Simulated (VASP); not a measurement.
# GaIr4 (I-43m) in VASP: further runs

One crystal, GaIr4, is run at these levels: PBE; tasks: relaxation of cell and atoms, single point.

All numbers are computed with VASP 6.6.1; they aren't measurements. Logs are shortened: lines on timing, memory, paths and dates and some standing lists are left out, and cuts for length are marked.

## 1. The cell of the first run

It takes space group I-43m (No. 217, cubic). The conventional cell has a = 5.564 Å, b = 5.564 Å, c = 5.564 Å, α = 90.00°, β = 90.00°, γ = 90.00°. Around Ga (site symmetry -43m) lie 4 Ir at 1.78 Å. Around Ir (site symmetry 3m) lie 1 Ga at 1.78 Å.

The cell was built by a generator and needn't be a form met in nature.

## 2. Relaxation of cell and atoms, PBE (species swapped into the GeF4 type (I-43m, No. 217))

INCAR reads:

```
PREC = Accurate
ENCUT = 600
EDIFF = 1E-7
ISMEAR = 0
SIGMA = 0.1
LREAL = F
LASPH = T
NELM = 60
ALGO = Normal
ISIF = 3
LWAVE = F
LCHARG = F
GGA = PE
IBRION = 2
NSW = 90
EDIFFG = -0.04
```

KPOINTS reads:

```
Automatic mesh
0
Gamma
  4 4 4
```

POSCAR reads:

```
GaIr4
1.0
   -2.7821247800      2.7821247800      2.7821247800
    2.7821247800     -2.7821247800      2.7821247800
    2.7821247800      2.7821247800     -2.7821247800
Ga Ir
1 4
Direct
    0.0000000000      0.0000000000      0.0000000000
    0.0000000000      0.6305807800      0.0000000000
    0.3694192200      0.3694192200      0.3694192200
    0.0000000000      0.0000000000      0.6305807800
    0.6305807800      0.0000000000      0.0000000000
```

Potentials or basis: VASP PAW PBE potentials, release 64 (Ga_d, Ir).

Run with:

```
$ cat potpaw_PBE.64/Ga_d/POTCAR potpaw_PBE.64/Ir/POTCAR > POTCAR
$ mpirun -np 1 vasp_std > vasp.out
```

OUTCAR:

```text
PREC = Accurate
   ENCUT = 600
   EDIFF = 1E-7
   ISMEAR = 0
   LREAL = F
   LASPH = T
   NELM = 60
   ISIF = 3
   GGA = PE
   IBRION = 2
   NSW = 90
   EDIFFG = -0.04

 ion  position               nearest neighbor table
   1  0.000  0.000  0.000-   2 1.78   3 1.78   4 1.78   5 1.78   2 3.04   4 3.04   5 3.04   3 3.04

   2  0.000  0.631  0.000-   1 1.78   3 2.91   4 2.91   5 2.91   3 2.97   5 2.97   4 2.97   4 2.97
                             5 2.97   3 2.97   1 3.04
   3  0.369  0.369  0.369-   1 1.78   4 2.91   2 2.91   5 2.91   5 2.97   4 2.97   2 2.97   4 2.97
                             5 2.97   2 2.97   1 3.04
   4  0.000  0.000  0.631-   1 1.78   3 2.91   2 2.91   5 2.91   3 2.97   3 2.97   5 2.97   2 2.97
                             5 2.97   2 2.97   1 3.04
   5  0.631  0.000  0.000-   1 1.78   3 2.91   2 2.91   4 2.91   3 2.97   2 2.97   4 2.97   3 2.97
                             2 2.97   4 2.97   1 3.04

  LATTYP: Found a body centered cubic cell.
 ALAT       =     5.5642495600

  Lattice vectors:

 A1 = (  -2.7821247800,   2.7821247800,   2.7821247800)
 A2 = (   2.7821247800,  -2.7821247800,   2.7821247800)
 A3 = (   2.7821247800,   2.7821247800,  -2.7821247800)

Analysis of symmetry for initial positions (statically):
=====================================================================
 Subroutine PRICEL returns:
 Original cell was already a primitive cell.

 Routine SETGRP: Setting up the symmetry group for a
 body centered cubic supercell.

 Subroutine GETGRP returns: Found 24 space group operations
 (whereof 24 operations were pure point group operations)
 out of a pool of 48 trial point group operations.

The static configuration has the point symmetry T_d .

Analysis of symmetry for dynamics (positions and initial velocities):
=====================================================================
 Subroutine PRICEL returns:
 Original cell was already a primitive cell.

 Routine SETGRP: Setting up the symmetry group for a
 body centered cubic supercell.

 Subroutine GETGRP returns: Found 24 space group operations
 (whereof 24 operations were pure point group operations)
 out of a pool of 48 trial point group operations.

The dynamic configuration has the point symmetry T_d .

 Subroutine INISYM returns: Found 24 space group operations
 (whereof 24 operations are pure point group operations),
 and found     1 'primitive' translations

[... 78 lines left out ...]
   LNONCOLLINEAR =      F non collinear calculations
   LSORBIT =      F    spin-orbit coupling
   LASPH  =      T    aspherical Exc in radial PAW
   ENCUT  =  600.0 eV  44.10 Ry    6.64 a.u.   9.62  9.62  9.62*2*pi/ulx,y,z
   NELM   =     60;   NELMIN=  2; NELMDL= -5     # of ELM steps
   EDIFF  = 0.1E-06   stopping-criterion for ELM
   LREAL  =      F    real-space projection
   EDIFFG = -.4E-01   stopping-criterion for IOM
   NSW    =     90    number of steps for IOM
   IBRION =      2    ionic relax: 0-MD 1-quasi-New 2-CG
   NFREE  =      1    steps in history (QN), initial steepest desc. (CG)
   ISIF   =      3    stress and relaxation
   ISYM   =      2    0-nonsym 1-usesym 2-fastsym
   POTIM  = 0.5000    time-step for ionic-motion
   TEBEG  =    0.0;   TEEND  =   0.0 temperature during run
   PSTRESS=    0.0 pullay stress
   NELECT =      49.0000    total number of electrons
   NUPDOWN=      -1.0000    fix difference up-down
   EMIN   =  10.00;   EMAX   =-10.00  energy-range for DOS
   EFERMI =   0.00;   METHOD = LEGACY
   ISMEAR =     0;   SIGMA  =   0.10  broadening in eV -4-tet -1-fermi 0-gaus
   EFERMI_NEDOS =   21; number of points for ismear=-14 and -15
   IALGO  =     38    algorithm
   IMIX   =      4    mixing-type and parameters
     AMIX     =   0.40;   BMIX     =  1.00
     AMIX_MAG =   1.60;   BMIX_MAG =  1.00
  volume/ion in A,a.u.               =      17.23       116.26
  Fermi-wavevector in a.u.,A,eV,Ry     =   1.356470  2.563357 25.034875  1.840011
  Thomas-Fermi vector in A             =   2.483471
   LORBIT       =      0    0 simple, 1 ext, 2 COOP (PROOUT), +10 PAW based schemes
   GGA     = PE    functional components
   LHFCALC =     F    Hartree Fock is set to
   AEXX    =    0.0000 exact exchange contribution
   IVDW    =     0    specifies the selected vdW correction
   LEPSILON=     F    determine dielectric tensor
   LRPA    =     F    only Hartree local field effects (RPA)
 conjugate gradient relaxation of ions
 non-spin polarized calculation
 Gauss-broadening in eV      SIGMA  =   0.10
  energy-cutoff  :      600.00
  volume of cell :       86.14
 maximum number of plane-waves:      2916
 NGX is ok and might be reduce to    40
   NGX = 19   NGY = 19   NGZ = 19

--------------------------------------- Ionic step        1  -------------------------------------------

 number of electron      49.0000000 magnetization

 Free energy of the ion-electron system (eV)
  ---------------------------------------------------
  ext. energy  EPLUGINS =         0.00000000
  ---------------------------------------------------
  free energy    TOTEN  =        -9.46786546 eV

  energy without entropy =       -9.39714345  energy(sigma->0) =       -9.43250445

------------------------ aborting loop because EDIFF is reached ----------------------------------------

  FORCE on cell =-STRESS in cart. coord.  units (eV):
  Direction    XX          YY          ZZ          XY          YZ          ZX
  --------------------------------------------------------------------------------------
  -------------------------------------------------------------------------------------
  Total       52.7520579     52.7520579     52.7520579     -0.0000000      0.0000000     -0.0000000
  in kB      981.2059746    981.2059746    981.2059746     -0.0000000      0.0000000     -0.0000000
  external PRESSURE =     981.2059746 kB  Pullay stress =       0.0000000 kB
[... 890 lines left out ...]
     28       4.1591      0.00000
     29       5.0857      0.00000

[... ionic steps 4 to 12 ...]

--------------------------------------- Ionic step       13  -------------------------------------------

 number of electron      49.0000003 magnetization

------------------------ aborting loop because EDIFF is reached ----------------------------------------
[... 73 lines left out ...]
--------------------------------------- Ionic step       15  -------------------------------------------

 number of electron      48.9999993 magnetization

 Free energy of the ion-electron system (eV)
  ---------------------------------------------------
  ext. energy  EPLUGINS =         0.00000000
  ---------------------------------------------------
  free energy    TOTEN  =       -33.58165642 eV

  energy without entropy =      -33.54077746  energy(sigma->0) =      -33.56121694

 E-fermi :   6.3611     XC(G=0): -12.2797

 val. band max:        6.2740539438   @ k =  -0.2500   0.2500   0.2500
 cond. band min:       6.3697135011   @ k =   0.2500   0.0000   0.0000
 fundamental gap:      0.0956595573
 Fermi energy:         6.3610606351
[... 286 lines left out ...]
  FREE ENERGIE OF THE ION-ELECTRON SYSTEM (eV)
  ---------------------------------------------------
  free  energy   TOTEN  =       -33.5816564211 eV

  energy  without entropy=      -33.5407774616  energy(sigma->0) =      -33.56121694

 reached required accuracy - stopping structural energy minimisation
```

Wall time 6.3 min (1 thread of AMD EPYC 7R13 (Zen 3), shared host); peak memory 0.23 GiB.

What came out:

* Free energy: -33.5817 eV
* Relaxed volume: 17.40 Å³/atom
* Relaxed cell: a = 4.835 Å, b = 4.835 Å, c = 4.835 Å, α = 109.47°, β = 109.47°, γ = 109.47°
* Space group after relaxing (to 0.05 Å): Im-3m (No. 229)
* Energy gained by relaxing: 4822.8 meV/atom
* Ionic steps: 15
* Pressure after relaxing: 0.1 GPa
* Largest force after relaxing: 0.033 eV/Å

Forces in eV/Å, atoms in the order of the input:
```
Ga   0.000  0.000  0.000
Ir  -0.019  0.019 -0.019
Ir   0.019  0.019  0.019
Ir  -0.019 -0.019  0.019
Ir   0.019 -0.019 -0.019
```

The path:
```tsv
step	energy change (eV)	largest force (eV/Å)	pressure (GPa)	volume (Å³)
1	0.0000	27.5214	98.12	86.14
2	-4.7675	1.2560	-6.26	295.96
3	-5.0335	1.1840	-7.02	282.35
4	-5.4017	1.0863	-7.97	268.02
5	-13.5997	0.0131	-22.32	160.27
6	-20.2800	0.2363	-27.05	119.40
7	-22.2220	2.1991	-16.31	101.86
8	-22.2282	2.7300	-12.95	99.44
9	-22.2381	2.5361	-14.18	100.28
10	-23.6740	1.7553	13.85	82.33
11	-23.7084	1.9423	8.74	84.21
12	-24.0586	0.6965	2.21	86.21
13	-24.0999	0.0750	3.22	85.69
14	-24.0900	0.1592	-3.71	88.81
15	-24.1138	0.0327	0.08	87.02
```

Final structure:
```cif
data_structure
_symmetry_space_group_name_H-M 'P 1'
_symmetry_Int_Tables_number 1
_cell_length_a 4.8352
_cell_length_b 4.8352
_cell_length_c 4.8352
_cell_angle_alpha 109.471
_cell_angle_beta 109.471
_cell_angle_gamma 109.471
_cell_volume 87.02
loop_
_atom_site_label
_atom_site_type_symbol
_atom_site_fract_x
_atom_site_fract_y
_atom_site_fract_z
_atom_site_occupancy
Ga1 Ga 0.00000 0.00000 0.00000 1
Ir1 Ir 0.00000 0.50037 0.00000 1
Ir2 Ir 0.49963 0.49963 0.49963 1
Ir3 Ir 0.00000 0.00000 0.50037 1
Ir4 Ir 0.50037 0.00000 0.00000 1
```

Caveat: the k mesh is coarse (spacing up to 0.40 Å⁻¹), so the values aren't converged; the bands computed are all filled at some k points, so no gap is given.

(Part 1 of 2 ends here.)

A closer look at the VASP input:

There is a warning in the output of one of the VASP runs behind these results (GaIr4, PBE, 4×4×4 mesh):

```
Your highest band is occupied at some k-points! Unless you are
performing a calculation for an insulator or semiconductor, without
unoccupied bands, you have included TOO FEW BANDS!! Please increase
the parameter NBANDS in file INCAR to ensure that the highest band
is unoccupied at all k-points. It is always recommended to include
a few unoccupied bands to accelerate the convergence of
molecular-dynamics runs (even for insulators or semiconductors),
since the presence of unoccupied bands improves wavefunction
prediction and helps to suppress 'band-crossings'.
```

With 29 bands the highest one wasn't always empty. A run without an empty band can't tell whether further states should be occupied, and if they should, its results are off.

So the calculation was run again with this line in the INCAR, and nothing else changed:

```
NBANDS = 41
```

The warning no longer appears.

|  | first run | second run |
| --- | --- | --- |
| energy per atom, σ → 0 (eV) | -6.7122 | -6.7122 |
| relaxed volume per atom (Å³) | 17.40 | 17.40 |
| relaxed length of the first cell vector (Å) | 4.835 | 4.835 |

Here the values hardly move, which could only be known by checking.

Both runs used VASP 6.6.1, the later one in a build with local bug fixes. The second took 6.9 min on one core of an Intel Xeon 6975P-C, on a shared host.
